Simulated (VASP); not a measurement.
# Quasiparticle energies of Mg2Si in VASP, part 2 of 4

Aim: the quasiparticle gap of Mg2Si, and what it costs to get it. The cell is of the fluorite type, one of the forms listed for this formula. The start is a cell from a database of measured crystal structures.

VASP 6.6.1, plane waves and PAW; the level of theory is named at each step.

So far, gap on the k-mesh (eV): step 3 (empty bands, functional PBE) 0.201.

### 4. evGW0

This step: evGW0 on PBE; plane waves and PAW (Mg_GW, Si_GW) (VASP 6.6.1).

The lowest NBANDSGW levels in G are updated for four passes while W stays fixed, so the result depends less on the starting levels.

The input, INCAR:

```
SYSTEM = Mg2Si
PREC = Accurate
ENCUT = 300
ISMEAR = 0
SIGMA = 0.01
LREAL = .FALSE.
GGA = PE
NBANDS = 416
ALGO = EVGW0
NELMGW = 4
ENCUTGW = 200
NOMEGA = 48
PRECFOCK = Fast
NBANDSGW = 16
LWAVE = .FALSE.
LCHARG = .FALSE.
```

The input, POSCAR:

```
Mg2Si
1.0
    0.0000000000      3.1750000000      3.1750000000
    3.1750000000      0.0000000000      3.1750000000
    3.1750000000      3.1750000000      0.0000000000
Mg Si
2 1
Direct
    0.2500000000      0.2500000000      0.2500000000
    0.7500000000      0.7500000000      0.7500000000
    0.0000000000      0.0000000000      0.0000000000
```

The input, KPOINTS:

```
Automatic mesh
0
Gamma
6 6 6
0 0 0
```

PAW data sets: Mg_GW and Si_GW (PBE family, release 64).

Launch:

```sh
> mpirun -np 8 vasp_std
```

The program printed:

```text
[banner, memory and clock lines left out]
running    8 mpi-ranks, on    1 nodes
 distrk:  each k-point on    8 cores,    1 groups
 distr:  one band on    1 cores,    8 groups

 POSCAR found type information on POSCAR MgSi
 POSCAR found :  2 types and       3 ions
 [... a notice as in an earlier step ...]

|                                                                             |
|           W    W    AA    RRRRR   N    N  II  N    N   GGGG   !!!           |
|           W    W   A  A   R    R  NN   N  II  NN   N  G    G  !!!           |
|           W    W  A    A  R    R  N N  N  II  N N  N  G       !!!           |
|           W WW W  AAAAAA  RRRRR   N  N N  II  N  N N  G  GGG   !            |
|           WW  WW  A    A  R   R   N   NN  II  N   NN  G    G                |
|           W    W  A    A  R    R  N    N  II  N    N   GGGG   !!!           |
|                                                                             |
|     The default for ENCUTGWSOFT is different in this version of VASP.       |
|     please manually set ENCUTGWSOFT =200 in the INCAR file.                 |
|                                                                             |

 LDA part: xc-table for (Slater+PW92), standard interpolation
 found WAVECAR, reading the header
 POSCAR, INCAR and KPOINTS ok, starting setup
 FFT: planning ... GRIDC
 FFT: planning ... GRID_SOFT
 FFT: planning ... GRID
 reading WAVECAR
 the WAVECAR file was read successfully
 initial charge from wavefunction
 available memory per node:     35.01 GB, setting MAXMEM to     35848

 The Fermi energy was updated, please check that it is located mid-gap
 values below the HOMO (VB) or above the LUMO (CB) will cause erroneous energies
 E-fermi :   3.5943

 calculate exact exchange contribution
 the WAVEDER file was read successfully
|                                                                             |
|           W    W    AA    RRRRR   N    N  II  N    N   GGGG   !!!           |
|           W    W   A  A   R    R  NN   N  II  NN   N  G    G  !!!           |
|           W    W  A    A  R    R  N N  N  II  N N  N  G       !!!           |
|           W WW W  AAAAAA  RRRRR   N  N N  II  N  N N  G  GGG   !            |
|           WW  WW  A    A  R   R   N   NN  II  N   NN  G    G                |
|           W    W  A    A  R    R  N    N  II  N    N   GGGG   !!!           |
|                                                                             |
|     Automatic setting of frequency mesh for GW failed. Frequency mesh       |
|     properly not suitable for determining QP energies. Consider             |
|     increasing number of kpoints.                                           |
|                                                                             |

energies w=
    0.000    0.000    0.210    0.000    0.418    0.000    0.625    0.000
    0.829    0.000    1.031    0.000    1.229    0.000    1.423    0.000
    1.614    0.000    1.801    0.000    1.985    0.000    2.166    0.000
    2.344    0.000    2.520    0.000    2.695    0.000    2.869    0.000
    3.043    0.000    3.218    0.000    3.395    0.000    3.573    0.000
    3.755    0.000    3.942    0.000    4.135    0.000    4.335    0.000
    4.543    0.000    4.761    0.000    4.992    0.000    5.237    0.000
    5.500    0.000    5.786    0.000    6.097    0.000    6.439    0.000
    6.819    0.000    7.248    0.000    7.733    0.000    8.295    0.000
    8.950    0.000    9.727    0.000   10.670    0.000   11.837    0.000
   13.322    0.000   15.275    0.000   17.960    0.000   21.873    0.000
   28.096    0.000   39.480    0.000   66.834    0.000  220.655    0.000
 responsefunction array rank=     424
 LDA part: xc-table for (Slater+PW92), standard interpolation

 min. memory requirement per mpi rank    470.0 MB, per node   3759.7 MB

 allocating   6 responsefunctions rank=   424
 shmem allocating  48 responsefunctions rank=   424
 response function shared by NCSHMEM nodes    1
 Doing            6  frequencies on each core in blocks of           48
NQ=   1    0.0000    0.0000    0.0000,
|.........|.........|.........|.........|.........|.........|.........|.........
 performed        924000 updates of chi_q(r,r)
 total number of BLAS operations       1249.92 Gflops
NQ=   2    0.1667    0.0000    0.0000,
|.........|.........|.........|.........|.........|.........|.........|.........
 performed       3073000 updates of chi_q(r,r)
 total number of BLAS operations       4112.61 Gflops
NQ=   3    0.3333    0.0000    0.0000,
|.........|.........|.........|.........|.........|.........|.........|.........
 performed       5222000 updates of chi_q(r,r)
 total number of BLAS operations       6961.28 Gflops
NQ=   4    0.5000    0.0000    0.0000,
|.........|.........|.........|.........|.........|.........|.........|.........
 performed       6706000 updates of chi_q(r,r)
 total number of BLAS operations       8957.01 Gflops
NQ=   5    0.1667    0.1667    0.0000,
|.........|.........|.........|.........|.........|.........|.........|.........
 performed       8549000 updates of chi_q(r,r)
 total number of BLAS operations      11399.94 Gflops
NQ=   6    0.3333    0.1667    0.0000,
|.........|.........|.........|.........|.........|.........|.........|.........
 performed      11816000 updates of chi_q(r,r)
 total number of BLAS operations      15688.00 Gflops
NQ=   7    0.5000    0.1667    0.0000,
|.........|.........|.........|.........|.........|.........|.........|.........
 performed      15083000 updates of chi_q(r,r)
 total number of BLAS operations      20061.18 Gflops
NQ=   8   -0.3333    0.1667    0.0000,
|.........|.........|.........|.........|.........|.........|.........|.........
 performed      18350000 updates of chi_q(r,r)
 total number of BLAS operations      24455.77 Gflops
NQ=   9   -0.1667    0.1667    0.0000,
|.........|.........|.........|.........|.........|.........|.........|.........
 performed      20925000 updates of chi_q(r,r)
 total number of BLAS operations      27835.50 Gflops
NQ=  10    0.3333    0.3333    0.0000,
|.........|.........|.........|.........|.........|.........|.........|.........
 performed      22768000 updates of chi_q(r,r)
 total number of BLAS operations      30424.61 Gflops
NQ=  11    0.5000    0.3333    0.0000,
|.........|.........|.........|.........|.........|.........|.........|.........
 performed      26035000 updates of chi_q(r,r)
 total number of BLAS operations      34970.54 Gflops
NQ=  12   -0.3333    0.3333    0.0000,
|.........|.........|.........|.........|.........|.........|.........|.........
 performed      28610000 updates of chi_q(r,r)
[...]
total number of BLAS operations      48498.71 Gflops
NQ=  16   -0.3333    0.5000    0.1667,
|.........|.........|.........|.........|.........|.........|.........|.........
 performed      38751000 updates of chi_q(r,r)
 total number of BLAS operations      52098.89 Gflops
 resolving degeneracies of screened two electron integrals

 calculate QP shifts <psi_nk| G(iteration)W_0 |psi_nk>: iteration 2
 allocating   6 responsefunctions rank=   424
 shmem allocating  48 responsefunctions rank=   424
 response function shared by NCSHMEM nodes    1
 Doing            6  frequencies on each core in blocks of           48
NQ=   1    0.0000    0.0000    0.0000,
|.........|.........|.........|.........|.........|.........|.........|.........
 performed        924000 updates of chi_q(r,r)
 total number of BLAS operations       1249.92 Gflops
NQ=   2    0.1667    0.0000    0.0000,
|.........|.........|.........|.........|.........|.........|.........|.........
 performed       3073000 updates of chi_q(r,r)
 total number of BLAS operations       4112.61 Gflops
NQ=   3    0.3333    0.0000    0.0000,
|.........|.........|.........|.........|.........|.........|.........|.........
 performed       5222000 updates of chi_q(r,r)
 total number of BLAS operations       6961.28 Gflops
NQ=   4    0.5000    0.0000    0.0000,
|.........|.........|.........|.........|.........|.........|.........|.........
 performed       6706000 updates of chi_q(r,r)
 total number of BLAS operations       8957.01 Gflops
NQ=   5    0.1667    0.1667    0.0000,
|.........|.........|.........|.........|.........|.........|.........|.........
 performed       8549000 updates of chi_q(r,r)
 total number of BLAS operations      11399.94 Gflops
NQ=   6    0.3333    0.1667    0.0000,
|.........|.........|.........|.........|.........|.........|.........|.........
 performed      11816000 updates of chi_q(r,r)
 total number of BLAS operations      15688.00 Gflops
NQ=   7    0.5000    0.1667    0.0000,
|.........|.........|.........|.........|.........|.........|.........|.........
 performed      15083000 updates of chi_q(r,r)
 total number of BLAS operations      20061.18 Gflops
NQ=   8   -0.3333    0.1667    0.0000,
|.........|.........|.........|.........|.........|.........|.........|.........
 performed      18350000 updates of chi_q(r,r)
 total number of BLAS operations      24455.77 Gflops
NQ=   9   -0.1667    0.1667    0.0000,
|.........|.........|.........|.........|.........|.........|.........|.........
 performed      20925000 updates of chi_q(r,r)
 total number of BLAS operations      27835.50 Gflops
NQ=  10    0.3333    0.3333    0.0000,
|.........|.........|.........|.........|.........|.........|.........|.........
 performed      22768000 updates of chi_q(r,r)
 total number of BLAS operations      30424.61 Gflops
NQ=  11    0.5000    0.3333    0.0000,
|.........|.........|.........|.........|.........|.........|.........|.........
 performed      26035000 updates of chi_q(r,r)
 total number of BLAS operations      34970.54 Gflops
NQ=  12   -0.3333    0.3333    0.0000,
|.........|.........|.........|.........|.........|.........|.........|.........
 performed      28610000 updates of chi_q(r,r)
 total number of BLAS operations      38316.97 Gflops
NQ=  13    0.5000    0.5000    0.0000,
|.........|.........|.........|.........|.........|.........|.........|.........
 performed      29934000 updates of chi_q(r,r)
 total number of BLAS operations      40115.29 Gflops
NQ=  14    0.5000    0.3333    0.1667,
|.........|.........|.........|.........|.........|.........|.........|.........
 performed      33228000 updates of chi_q(r,r)
 total number of BLAS operations      44610.75 Gflops
NQ=  15   -0.3333    0.3333    0.1667,
|.........|.........|.........|.........|.........|.........|.........|.........
 performed      36176000 updates of chi_q(r,r)
 total number of BLAS operations      48498.71 Gflops
NQ=  16   -0.3333    0.5000    0.1667,
|.........|.........|.........|.........|.........|.........|.........|.........
 performed      38751000 updates of chi_q(r,r)
 total number of BLAS operations      52098.89 Gflops
 resolving degeneracies of screened two electron integrals

 calculate QP shifts <psi_nk| G(iteration)W_0 |psi_nk>: iteration 3
 allocating   6 responsefunctions rank=   424
 shmem allocating  48 responsefunctions rank=   424
 response function shared by NCSHMEM nodes    1
 Doing            6  frequencies on each core in blocks of           48
NQ=   1    0.0000    0.0000    0.0000,
|.........|.........|.........|.........|.........|.........|.........|.........
 performed        924000 updates of chi_q(r,r)
 total number of BLAS operations       1249.92 Gflops
NQ=   2    0.1667    0.0000    0.0000,
|.........|.........|.........|.........|.........|.........|.........|.........
 performed       3073000 updates of chi_q(r,r)
 total number of BLAS operations       4112.61 Gflops
NQ=   3    0.3333    0.0000    0.0000,
|.........|.........|.........|.........|.........|.........|.........|.........
 performed       5222000 updates of chi_q(r,r)
 total number of BLAS operations       6961.28 Gflops
NQ=   4    0.5000    0.0000    0.0000,
|.........|.........|.........|.........|.........|.........|.........|.........
 performed       6706000 updates of chi_q(r,r)
 total number of BLAS operations       8957.01 Gflops
NQ=   5    0.1667    0.1667    0.0000,
|.........|.........|.........|.........|.........|.........|.........|.........
 performed       8549000 updates of chi_q(r,r)
 total number of BLAS operations      11399.94 Gflops
NQ=   6    0.3333    0.1667    0.0000,
|.........|.........|.........|.........|.........|.........|.........|.........
 performed      11816000 updates of chi_q(r,r)
 total number of BLAS operations      15688.00 Gflops
NQ=   7    0.5000    0.1667    0.0000,
|.........|.........|.........|.........|.........|.........|.........|.........
 performed      15083000 updates of chi_q(r,r)
 total number of BLAS operations      20061.18 Gflops
NQ=   8   -0.3333    0.1667    0.0000,
|.........|.........|.........|.........|.........|.........|.........|.........
 performed      18350000 updates of chi_q(r,r)
 total number of BLAS operations      24455.77 Gflops
NQ=   9   -0.1667    0.1667    0.0000,
|.........|.........|.........|.........|.........|.........|.........|.........
 performed      20925000 updates of chi_q(r,r)
 total number of BLAS operations      27835.50 Gflops
NQ=  10    0.3333    0.3333    0.0000,
|.........|.........|.........|.........|.........|.........|.........|.........
 performed      22768000 updates of chi_q(r,r)
 total number of BLAS operations      30424.61 Gflops
NQ=  11    0.5000    0.3333    0.0000,
|.........|.........|.........|.........|.........|.........|.........|.........
 performed      26035000 updates of chi_q(r,r)
 total number of BLAS operations      34970.54 Gflops
NQ=  12   -0.3333    0.3333    0.0000,
|.........|.........|.........|.........|.........|.........|.........|.........
 performed      28610000 updates of chi_q(r,r)
 total number of BLAS operations      38316.97 Gflops
NQ=  13    0.5000    0.5000    0.0000,
|.........|.........|.........|.........|.........|.........|.........|.........
 performed      29934000 updates of chi_q(r,r)
 total number of BLAS operations      40115.29 Gflops
NQ=  14    0.5000    0.3333    0.1667,
|.........|.........|.........|.........|.........|.........|.........|.........
 performed      33228000 updates of chi_q(r,r)
 total number of BLAS operations      44610.75 Gflops
NQ=  15   -0.3333    0.3333    0.1667,
|.........|.........|.........|.........|.........|.........|.........|.........
 performed      36176000 updates of chi_q(r,r)
 total number of BLAS operations      48498.71 Gflops
NQ=  16   -0.3333    0.5000    0.1667,
|.........|.........|.........|.........|.........|.........|.........|.........
 performed      38751000 updates of chi_q(r,r)
 total number of BLAS operations      52098.89 Gflops
 resolving degeneracies of screened two electron integrals

 calculate QP shifts <psi_nk| G(iteration)W_0 |psi_nk>: iteration 4
 entering main loop
```

Run time: 22 min. Hardware: 8 MPI ranks of AMD EPYC 9R45, shared host; peak memory 4 GiB.

### Following up the warning on the frequency grid

The log of the run of step 4 flags a fault:

```text
 -----------------------------------------------------------------------------
|                                                                             |
|           W    W    AA    RRRRR   N    N  II  N    N   GGGG   !!!           |
|           W    W   A  A   R    R  NN   N  II  NN   N  G    G  !!!           |
|           W    W  A    A  R    R  N N  N  II  N N  N  G       !!!           |
|           W WW W  AAAAAA  RRRRR   N  N N  II  N  N N  G  GGG   !            |
|           WW  WW  A    A  R   R   N   NN  II  N   NN  G    G                |
|           W    W  A    A  R    R  N    N  II  N    N   GGGG   !!!           |
|                                                                             |
|     Automatic setting of frequency mesh for GW failed. Frequency mesh       |
|     properly not suitable for determining QP energies. Consider             |
|     increasing number of kpoints.                                           |
|                                                                             |
 -----------------------------------------------------------------------------
```

With NOMEGA = 48 and the range left to VASP, the grid reaches 221 eV, and near 10 eV its points lie 0.94 eV apart. Its first step, 0.21 eV, is too large beside a starting gap of 0.20 eV. The warning suggests more k points, but the grid itself can be refined on the same mesh. Unless CSHIFT is set, fewer frequencies also mean a wider broadening of the response, and a wide broadening shifts the quasiparticle levels.

The rerun takes more frequencies, sets the end of the grid's dense part (OMEGAMAX), and fixes CSHIFT so that grid and broadening can be tested one at a time. After a fresh ground state and empty bands, the GW step runs with these changes:

```diff
-NOMEGA = 48
+NOMEGA = 384
+MAXMEM = 1400
+OMEGAMAX = 30
+CSHIFT = 0.2
```

MAXMEM only caps each rank's memory. The series that tests it:

| run | NOMEGA | OMEGAMAX (eV) | CSHIFT (eV) | spacing near 10 eV (eV) | grid warning | gap (eV) | wall time |
| --- | --- | --- | --- | --- | --- | --- | --- |
| first run | 48 | default | default | 0.94 | yes | 0.688 | 22 min |
| the same again | 48 | default | default | 0.94 | yes | 0.688 | 21 min |
| test | 192 | 30 | 0.4 | 0.12 | yes | 0.692 | 28 min |
| test | 192 | 30 | 0.2 | 0.12 | yes | 0.675 | 33 min |
| rerun | 384 | 30 | 0.2 | 0.07 | no | 0.675 | 49 min |

Doubling the grid from 192 to 384 points moves the gap by 1 meV, and the warning is gone. Halving the broadening from 0.4 to 0.2 eV moves it by 17 meV. That leaves about 0.02 eV of doubt from the frequency integration. Differences are taken before rounding. The first run was on 8 MPI ranks of AMD EPYC 9R45 (Zen 5), shared host. The new runs used another build of VASP 6.6.1, on 32 MPI ranks of AMD EPYC (Zen 4) in a virtual machine, shared host.

The gap goes from 0.688 to 0.675 eV. So the coarse grid happened to matter little here, which only the rerun could show. The reruns keep the bands, response cutoff and k mesh of the first, so they say nothing about convergence in those.

(Continued in part 3 of 4.)

[Lines on the potential files, build, host, timing and source positions are cut from VASP's logs without a mark.]

[Logs are printed without paths, hosts, clocks, repeated set-up lines and the standing remarks that a program may print on its own settings, such as how far it seeks lower states.]

[Hosts, paths, dates, database ids (printed as entryN), source tags and the programs' standing remarks are cut or masked in the printed files.]

[Pressures printed for these runs are not shown converged in the cutoff: they can be off by several GPa and have the wrong sign.]

[In band tables of VASP the shares of atoms and orbitals are scaled to a sum of 1 inside the atoms' spheres.]
